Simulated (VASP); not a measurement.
# Vibrations of SnS2: a test of the settings, part 2 of 3

Aim: test the modes of SnS2 against the numerical settings. The starting structure is a cell with measured lattice constants from the literature and the atomic positions of a computed structure of the Materials Project.

VASP 6.6.1.

**2. Reference modes (continued)**

Level of this step: LDA; plane waves and PAW (Sn_d, S) (VASP).

OUTCAR, selected parts (step 2):

```text
ion  position               nearest neighbor table
   1  0.000  0.000  0.000-   2 2.56   3 2.56   3 2.56   2 2.56   2 2.56   3 2.56
   2  0.667  0.333  0.742-   1 2.56   1 2.56   1 2.56
   3  0.333  0.667  0.258-   1 2.56   1 2.56   1 2.56

  LATTYP: Found a hexagonal cell.
 ALAT       =     3.6315740732
 C/A-ratio  =     1.5685813656

 Subroutine GETGRP returns: Found 12 space group operations
 (whereof 12 operations were pure point group operations)

The static configuration has the point symmetry D_3d.

 Found     72 irreducible k-points:

   k-points           NKPTS =     72   k-points in BZ     NKDIM =     72   number of bands    NBANDS=     19

   dimension x,y,z NGX =    28 NGY =   28 NGZ =   40
   dimension x,y,z NGXF=    56 NGYF=   56 NGZF=   80

   ENCUT  =  450.0 eV  33.07 Ry    5.75 a.u.   6.28  6.28  9.85*2*pi/ulx,y,z

   NELECT =      26.0000    total number of electrons

 k-points in reciprocal lattice and weights: Automatic mesh
   0.00000000  0.00000000  0.00000000       0.002
   0.10000000  0.00000000  0.00000000       0.010
   0.20000000  0.00000000  0.00000000       0.010
   0.30000000  0.00000000  0.00000000       0.010
   0.40000000  0.00000000  0.00000000       0.010
   0.50000000  0.00000000  0.00000000       0.005
   0.10000000  0.10000000  0.00000000       0.010
   0.20000000  0.10000000  0.00000000       0.020
   0.30000000  0.10000000  0.00000000       0.020
[...]
0.40000000  0.20000000  0.50000000       0.010
   0.30000000  0.30000000  0.50000000       0.010

 average (electrostatic) potential at core
       1-101.1246       2 -85.9026       3 -85.9026

  Total        0.0017659      0.0017659      0.0011053     -0.0000000     -0.0000000      0.0000000
  in kB        0.0434866      0.0434866      0.0272186     -0.0000000     -0.0000000      0.0000000
  external PRESSURE =       0.0380639 kB  Pullay stress =       0.0000000 kB

  energy-cutoff  :      450.00
  volume of cell :       65.06
      direct lattice vectors                 reciprocal lattice vectors
     3.631574073  0.000000000  0.000000000     0.275362688  0.158980722  0.000000000
    -1.815787037  3.145035403  0.000000000     0.000000000  0.317961445  0.000000000
     0.000000000  0.000000000  5.696419419     0.000000000  0.000000000  0.175548871

 POSITION                                       TOTAL-FORCE (eV/Angst)
 -----------------------------------------------------------------------------------
      0.00000      0.00000      0.00000        -0.000000      0.000000      0.000000
      1.81579      1.04835      4.22940         0.000000      0.000000     -0.000214
     -0.00000      2.09669      1.46702         0.000000     -0.000000      0.000214
 -----------------------------------------------------------------------------------
    total drift:                               -0.000000      0.000000      0.000000

 MACROSCOPIC STATIC DIELECTRIC TENSOR (including local field effects in DFT)
 ------------------------------------------------------
           9.226620     0.000000     0.000000
          -0.000000     9.226620     0.000000
           0.000000    -0.000000     7.753654
 ------------------------------------------------------

 PIEZOELECTRIC TENSOR (including local field effects)  for field in x, y, z        (C/m^2)
          XX          YY          ZZ          XY          YZ          ZX
  --------------------------------------------------------------------------------
  x     0.00000     0.00000     0.00000     0.00000     0.00000     0.00000
  y     0.00000     0.00000     0.00000     0.00000     0.00000     0.00000
  z     0.00000     0.00000     0.00000     0.00000     0.00000     0.00000

 BORN EFFECTIVE CHARGES (including local field effects) (in |e|, cummulative output)
 ---------------------------------------------------------------------------------
 ion    1
    1     4.91787     0.00000     0.00000
    2     0.00000     4.91787     0.00000
    3     0.00000     0.00000     2.12147
 ion    2
    1    -2.45893     0.00000    -0.00000
    2     0.00000    -2.45893    -0.00000
    3     0.00000     0.00000    -1.06073
 ion    3
    1    -2.45893     0.00000    -0.00000
    2     0.00000    -2.45893     0.00000
    3    -0.00000     0.00000    -1.06073

 Eigenvectors and eigenvalues of the dynamical matrix
 ----------------------------------------------------

   1 f  =   10.108345 THz    63.512608 2PiTHz  337.178112 cm-1    41.804739 meV
             X         Y         Z           dx          dy          dz
      0.000000  0.000000  0.000000    -0.000000    0.000000   -0.592438
      1.815787  1.048345  4.229402    -0.000000    0.000000    0.569657
     -0.000000  2.096690  1.467018     0.000000   -0.000000    0.569657

   2 f  =    9.243380 THz    58.077867 2PiTHz  308.325957 cm-1    38.227529 meV
             X         Y         Z           dx          dy          dz
      0.000000  0.000000  0.000000    -0.000000    0.000000    0.000000
      1.815787  1.048345  4.229402    -0.000000    0.000000    0.707107
     -0.000000  2.096690  1.467018     0.000000   -0.000000   -0.707107

   3 f  =    6.368960 THz    40.017359 2PiTHz  212.445654 cm-1    26.339892 meV
             X         Y         Z           dx          dy          dz
      0.000000  0.000000  0.000000    -0.000000    0.000000    0.000000
      1.815787  1.048345  4.229402    -0.707107   -0.000011   -0.000000
     -0.000000  2.096690  1.467018     0.707107    0.000011    0.000000

   4 f  =    6.368960 THz    40.017359 2PiTHz  212.445654 cm-1    26.339892 meV
             X         Y         Z           dx          dy          dz
      0.000000  0.000000  0.000000     0.000000   -0.000000    0.000000
      1.815787  1.048345  4.229402     0.000011   -0.707107    0.000000
     -0.000000  2.096690  1.467018    -0.000011    0.707107    0.000000

   5 f  =    6.173586 THz    38.789782 2PiTHz  205.928649 cm-1    25.531887 meV
             X         Y         Z           dx          dy          dz
      0.000000  0.000000  0.000000     0.592151   -0.000019   -0.000000
      1.815787  1.048345  4.229402    -0.569806    0.000019    0.000000
     -0.000000  2.096690  1.467018    -0.569806    0.000019   -0.000000

   6 f  =    6.173586 THz    38.789782 2PiTHz  205.928649 cm-1    25.531887 meV
             X         Y         Z           dx          dy          dz
      0.000000  0.000000  0.000000    -0.000019   -0.592151    0.000000
      1.815787  1.048345  4.229402     0.000019    0.569806    0.000000
     -0.000000  2.096690  1.467018     0.000019    0.569806    0.000000

   7 f/i=    0.000697 THz     0.004379 2PiTHz    0.023249 cm-1     0.002883 meV
             X         Y         Z           dx          dy          dz
      0.000000  0.000000  0.000000     0.783239   -0.189456    0.000000
      1.815787  1.048345  4.229402     0.406977   -0.098443    0.000000
     -0.000000  2.096690  1.467018     0.406977   -0.098443    0.000000

   8 f/i=    0.000697 THz     0.004379 2PiTHz    0.023249 cm-1     0.002883 meV
             X         Y         Z           dx          dy          dz
      0.000000  0.000000  0.000000     0.189456    0.783239    0.000000
      1.815787  1.048345  4.229402     0.098443    0.406977    0.000000
     -0.000000  2.096690  1.467018     0.098443    0.406977    0.000000

   9 f/i=    0.002454 THz     0.015418 2PiTHz    0.081852 cm-1     0.010148 meV
             X         Y         Z           dx          dy          dz
      0.000000  0.000000  0.000000    -0.000000   -0.000000    0.805616
      1.815787  1.048345  4.229402    -0.000000   -0.000000    0.418917
     -0.000000  2.096690  1.467018    -0.000000   -0.000000    0.418917

 MACROSCOPIC STATIC DIELECTRIC TENSOR IONIC CONTRIBUTION
 ------------------------------------------------------
          10.361016    -0.000000     0.000000
          -0.000000    10.361016    -0.000000
           0.000000    -0.000000     0.718838
 ------------------------------------------------------

 ELASTIC MODULI CONTR FROM IONIC RELAXATION (kBar)
 Direction    XX          YY          ZZ          XY          YZ          ZX
 --------------------------------------------------------------------------------
 XX        -195.8904   -185.4977   -435.9018     -0.0000     36.7958      0.0000
 YY        -185.4977   -195.8904   -435.9018     -0.0000    -36.7958      0.0000
 ZZ        -435.9018   -435.9018   -996.4145     -0.0000      0.0000      0.0000
 XY          -0.0000     -0.0000     -0.0000     -5.1964      0.0000     45.9457
 YZ          36.7958    -36.7958      0.0000      0.0000   -260.5532     -0.0000
 ZX           0.0000      0.0000      0.0000     45.9457     -0.0000   -406.2466
 --------------------------------------------------------------------------------

 PIEZOELECTRIC TENSOR IONIC CONTR  for field in x, y, z        (C/m^2)
          XX          YY          ZZ          XY          YZ          ZX
  --------------------------------------------------------------------------------
  x    -0.00000    -0.00000    -0.00000     0.00000    -0.00000    -0.00000
  y    -0.00000     0.00000    -0.00000    -0.00000     0.00000     0.00000
  z    -0.00000    -0.00000    -0.00000    -0.00000    -0.00000     0.00000
```

Energies printed during the response cycles are not total energies of the cell.

Reference: the zone-centre modes are A2u 337.2, A1g 308.3, Eg 212.4, Eu 205.9 cm⁻¹.

**3. Modes with a 6×6×3 mesh**

Against step 2 the input has a 6×6×3 mesh.

File INCAR:

```
SYSTEM = SnS2
PREC = Accurate
ENCUT = 450
EDIFF = 1E-08
NELM = 100
ISMEAR = 0
SIGMA = 0.03
LREAL = .FALSE.
ALGO = Normal
GGA = CA
NBANDS = 19
LORBIT = 11
LWAVE = .FALSE.
LCHARG = .FALSE.
KPAR = 4
IBRION = 8
LEPSILON = .TRUE.
LPEAD = .TRUE.
ISIF = 2
```

File POSCAR:

```
SnS2
1.0
    3.6315740732      0.0000000000      0.0000000000
   -1.8157870366      3.1450354031      0.0000000000
    0.0000000000      0.0000000000      5.6964194191
Sn S
1 2
Direct
    0.0000000000      0.0000000000      0.0000000000
    0.6666666667      0.3333333333      0.7424666717
    0.3333333333      0.6666666667      0.2575333283
```

File KPOINTS:

```
Automatic mesh
0
Gamma
6 6 3
0 0 0
```

PAW data sets: Sn_d and S (LDA family, release 64).

On the command line:

```sh
> mpirun -np 4 vasp_std
```

The log of the run:

```text
[... set-up lines as in an earlier step ...]
 entering main loop
       N       E                     dE             d eps       ncg     rms          rms(c)
DAV:   1     0.196229771859E+03    0.19623E+03   -0.11593E+04   668   0.152E+03
DAV:   2     0.739881314259E+01   -0.18883E+03   -0.18280E+03   686   0.372E+02
DAV:   3    -0.148751916213E+02   -0.22274E+02   -0.21799E+02   822   0.117E+02
DAV:   4    -0.155639751193E+02   -0.68878E+00   -0.68752E+00   786   0.213E+01
[...]
DAV:  12    -0.150588145353E+02    0.32827E-06   -0.20570E-06   872   0.996E-03    0.952E-03
DAV:  13    -0.150588146606E+02   -0.12532E-06   -0.49505E-07   827   0.713E-03    0.202E-03
DAV:  14    -0.150588146557E+02    0.49527E-08   -0.52618E-08   733   0.147E-03
   1 F= -.15058815E+02 E0= -.15058815E+02  d E =-.133697E-22
 Linear response reoptimize wavefunctions to high precision
DAV:   1    -0.150588146555E+02    0.20054E-09   -0.47842E-09   696   0.604E-04
DAV:   2    -0.150588146554E+02    0.25921E-10   -0.32417E-10   413   0.138E-04
 Linear response to external field (no local field effect), progress :
[...]
RMM:  13    -0.101606840522E+00    0.86600E-08   -0.55200E-08  3407   0.788E-06    0.375E-07
 first order change of Fermi-energy  -0.17000E-04
 force on displaced ion       2 direction 1 :  -4.208  -0.002   0.000
 Born effective charge ion    2 direction 1 :  -2.449  -0.004  -0.000
 Linear response progress:
  Degree of freedom:   4/  4
       N       E                     dE             d eps       ncg     rms          rms(c)
RMM:   1    -0.123961447071E+00   -0.12396E+00    0.55121E-03  1448   0.202E+00
RMM:   2    -0.120771579769E+00    0.31899E-02   -0.26912E-03  1182   0.325E-01    0.177E-01
RMM:   3    -0.120706537584E+00    0.65042E-04   -0.35317E-04  1242   0.106E-01    0.746E-02
RMM:   4    -0.120765663373E+00   -0.59126E-04   -0.82868E-05  1270   0.510E-02    0.310E-02
[...]
RMM:  10    -0.120814577999E+00    0.14576E-06   -0.47469E-07  1346   0.904E-05    0.122E-05
RMM:  11    -0.120814587082E+00   -0.90828E-08   -0.25279E-07  1360   0.312E-05    0.597E-06
RMM:  12    -0.120814595211E+00   -0.81292E-08   -0.13338E-08  1362   0.137E-05    0.178E-06
 first order change of Fermi-energy  -0.92836E+00
 force on displaced ion       2 direction 3 :   0.000   0.000 -10.060
 Born effective charge ion    2 direction 3 :   0.000   0.000  -1.056
 Born effective charges drift removed
 Linear response finished
```

The job ended after 2.4 min (4 MPI ranks of AMD EPYC 7R43, shared host; peak memory 1.1 GiB).

OUTCAR, selected parts (step 3):

```text
  Total        0.0222493      0.0222493      0.0191960      0.0000000     -0.0000000      0.0000000
  in kB        0.5479053      0.5479053      0.4727155      0.0000000     -0.0000000      0.0000000
  external PRESSURE =       0.5228420 kB  Pullay stress =       0.0000000 kB

 POSITION                                       TOTAL-FORCE (eV/Angst)
 -----------------------------------------------------------------------------------
      0.00000      0.00000      0.00000        -0.000000      0.000000      0.000000
      1.81579      1.04835      4.22940        -0.000000      0.000000      0.031664
     -0.00000      2.09669      1.46702         0.000000     -0.000000     -0.031664
 -----------------------------------------------------------------------------------
    total drift:                               -0.000000      0.000000      0.000000

 MACROSCOPIC STATIC DIELECTRIC TENSOR (including local field effects in DFT)
 ------------------------------------------------------
           8.905958     0.000000     0.000000
          -0.000000     8.905958     0.000000
           0.000000     0.000000     7.226011
 ------------------------------------------------------

 MACROSCOPIC STATIC DIELECTRIC TENSOR IONIC CONTRIBUTION
 ------------------------------------------------------
          10.352819     0.000000    -0.000000
           0.000000    10.352819     0.000000
          -0.000000     0.000000     0.701311
 ------------------------------------------------------

[... 1 part as in an earlier step ...]

[... 1 further part left out ...]
```

With a 6×6×3 mesh the modes are A2u 337.8, A1g 310.7, Eg 209.7, Eu 205.4 cm⁻¹; the largest shift is -2.7 cm⁻¹, in Eg, from the reference.

**4. Modes with a cutoff of 260 eV**

Against step 2 the input has ENCUT = 260.

INCAR: that of step 3 with these lines changed.

```diff
@@ -2,3 +2,3 @@
 PREC = Accurate
-ENCUT = 450
+ENCUT = 260
 EDIFF = 1E-08
```

POSCAR is that of step 3.

File KPOINTS:

```
Automatic mesh
0
Gamma
10 10 6
0 0 0
```

On the command line:

```sh
> mpirun -np 4 vasp_std
```

The log of the run:

```text
[... set-up lines as in an earlier step ...]
 entering main loop
       N       E                     dE             d eps       ncg     rms          rms(c)
DAV:   1     0.148906584397E+03    0.14891E+03   -0.87319E+03  2833   0.103E+03
DAV:   2    -0.133325068456E+01   -0.15024E+03   -0.14524E+03  3014   0.283E+02
DAV:   3    -0.152267027854E+02   -0.13893E+02   -0.13715E+02  3398   0.893E+01
DAV:   4    -0.155654343049E+02   -0.33873E+00   -0.33828E+00  3306   0.149E+01
[...]
DAV:  13    -0.150564937449E+02   -0.13769E-06   -0.54297E-07  3428   0.629E-03    0.249E-03
DAV:  14    -0.150564937302E+02    0.14725E-07   -0.55721E-08  3087   0.148E-03    0.849E-04
DAV:  15    -0.150564937284E+02    0.18063E-08   -0.48794E-09  1749   0.548E-04
   1 F= -.15056494E+02 E0= -.15056494E+02  d E =-.180625E-11
 Linear response reoptimize wavefunctions to high precision
DAV:   1    -0.150564937279E+02    0.49567E-09   -0.17873E-09  1911   0.258E-04
DAV:   2    -0.150564937279E+02   -0.36380E-10   -0.38097E-10  1590   0.152E-04
 Linear response to external field (no local field effect), progress :
[...]
RMM:  14    -0.101066808315E+00   -0.71234E-08    0.20877E-08 12832   0.161E-05    0.193E-07
 first order change of Fermi-energy   0.37982E-04
 force on displaced ion       2 direction 1 :  -4.310   0.000   0.000
 Born effective charge ion    2 direction 1 :  -2.458  -0.001  -0.000
 Linear response progress:
  Degree of freedom:   4/  4
       N       E                     dE             d eps       ncg     rms          rms(c)
RMM:   1    -0.123325864461E+00   -0.12333E+00    0.87686E-03  6255   0.197E+00
RMM:   2    -0.120333573247E+00    0.29923E-02   -0.37272E-03  4968   0.345E-01    0.180E-01
RMM:   3    -0.120258857256E+00    0.74716E-04   -0.38015E-04  5224   0.104E-01    0.750E-02
RMM:   4    -0.120309986025E+00   -0.51129E-04   -0.72458E-05  5420   0.499E-02    0.311E-02
[...]
RMM:  10    -0.120363312824E+00    0.14096E-06    0.59546E-09  5766   0.101E-04    0.134E-05
RMM:  11    -0.120363326117E+00   -0.13293E-07   -0.17063E-07  5495   0.454E-05    0.566E-06
RMM:  12    -0.120363328711E+00   -0.25933E-08   -0.76300E-08  5669   0.239E-05    0.167E-06
 first order change of Fermi-energy   0.72952E+00
 force on displaced ion       2 direction 3 :   0.000  -0.000  -9.974
 Born effective charge ion    2 direction 3 :   0.000   0.000  -1.063
 Born effective charges drift removed
 Linear response finished
```

Wall time 3.4 min (4 MPI ranks); peak memory 1.5 GiB; 13 min of CPU time.

Parts of OUTCAR (step 4):

```text
  Total       -0.3001512     -0.3001512     -0.3197738      0.0000000     -0.0000000      0.0000000
  in kB       -7.3914265     -7.3914265     -7.8746452      0.0000000     -0.0000000      0.0000000
  external PRESSURE =      -7.5524994 kB  Pullay stress =       0.0000000 kB

 POSITION                                       TOTAL-FORCE (eV/Angst)
 -----------------------------------------------------------------------------------
      0.00000      0.00000      0.00000         0.000000      0.000000      0.000000
      1.81579      1.04835      4.22940        -0.000000      0.000000     -0.013021
     -0.00000      2.09669      1.46702         0.000000      0.000000      0.013021
 -----------------------------------------------------------------------------------
    total drift:                                0.000000      0.000000      0.000000

 MACROSCOPIC STATIC DIELECTRIC TENSOR (including local field effects in DFT)
 ------------------------------------------------------
           9.217523     0.000000     0.000000
           0.000000     9.217523     0.000000
          -0.000000     0.000000     7.741583
 ------------------------------------------------------

 MACROSCOPIC STATIC DIELECTRIC TENSOR IONIC CONTRIBUTION
 ------------------------------------------------------
          10.416118     0.000000    -0.000000
           0.000000    10.416118     0.000000
          -0.000000     0.000000     0.714252
 ------------------------------------------------------

[... 1 part as in an earlier step ...]

[... 1 further part left out ...]
```

With a cutoff of 260 eV the modes are A2u 337.8, A1g 308.4, Eg 213.0, Eu 206.0 cm⁻¹; the largest shift is +0.6 cm⁻¹, in A2u, from the reference.

**Going back: too coarse a k mesh for the dielectric tensor**

The dielectric tensor of the phonon run in step 3 comes from a 6×6×3 mesh. It converges far more slowly with the k mesh than the energy does, because the transitions with the least energy weigh most and often lie in a small part of the zone. VASP doesn't warn of that, so only denser meshes can show it.

The rerun has a denser mesh (without the modes, to save time). Changes to INCAR:

```diff
-IBRION = 8
```

KPOINTS:

```
Automatic mesh
0
Gamma
12 12 6
0 0 0
```

VASP rounds the bands to 20 for these ranks. Before and after:

| run | k mesh | ε∞ xx | ε∞ zz | wall time |
| --- | --- | --- | --- | --- |
| first run | 6×6×3 | 8.906 | 7.226 | 2.4 min |
| the same again | 6×6×3 | 8.906 | 7.226 | 52 s |
| test | 9×9×5 | 9.207 | 7.716 | 49 s |
| rerun | 12×12×6 | 9.251 | 7.758 | 95 s |

The last two rows agree within 0.044 in ε∞, so these results are converged in this setting to about that. The first run was on 4 MPI ranks of AMD EPYC 7R43 (Zen 3), shared host. The new runs used another build of VASP 6.6.1, on 16 MPI ranks of AMD EPYC (Zen 4) in a virtual machine, shared host.

The same test was made on these other runs of the study:

| run | quantity | first | rerun | wall time, on various hosts |
| --- | --- | --- | --- | --- |
| LDA phonon run, 10×10×6 mesh, ENCUT 450 eV, rerun on 20×20×12 | ε∞ xx | 9.227 | 9.267 | 16 min (4 ranks) → 6.7 min (16 ranks) |
|  | ε∞ zz | 7.754 | 7.798 |  |
| LDA phonon run, 10×10×6 mesh, ENCUT 260 eV (step 4), rerun on 20×20×12 | ε∞ xx | 9.218 | 9.257 | 3.4 min (4 ranks) → 2.8 min (8 ranks) |
|  | ε∞ zz | 7.742 | 7.786 |  |

ε∞ xx goes from 8.906 to 9.251 (+3.9 %) and ε∞ zz goes from 7.226 to 7.758 (+7.4 %). These values supersede the first ones. Other numbers and conclusions that rest on the first run may be off too.

(Part 2 of 3 ends here.)

[Lines on the potential files, build, host, timing and source positions are cut from VASP's logs without a mark.]

[Logs are printed without paths, hosts, clocks, repeated set-up lines and the standing remarks that a program may print on its own settings, such as how far it seeks lower states.]

[Hosts, paths, dates, database ids (printed as entryN), source tags and the programs' standing remarks are cut or masked in the printed files.]
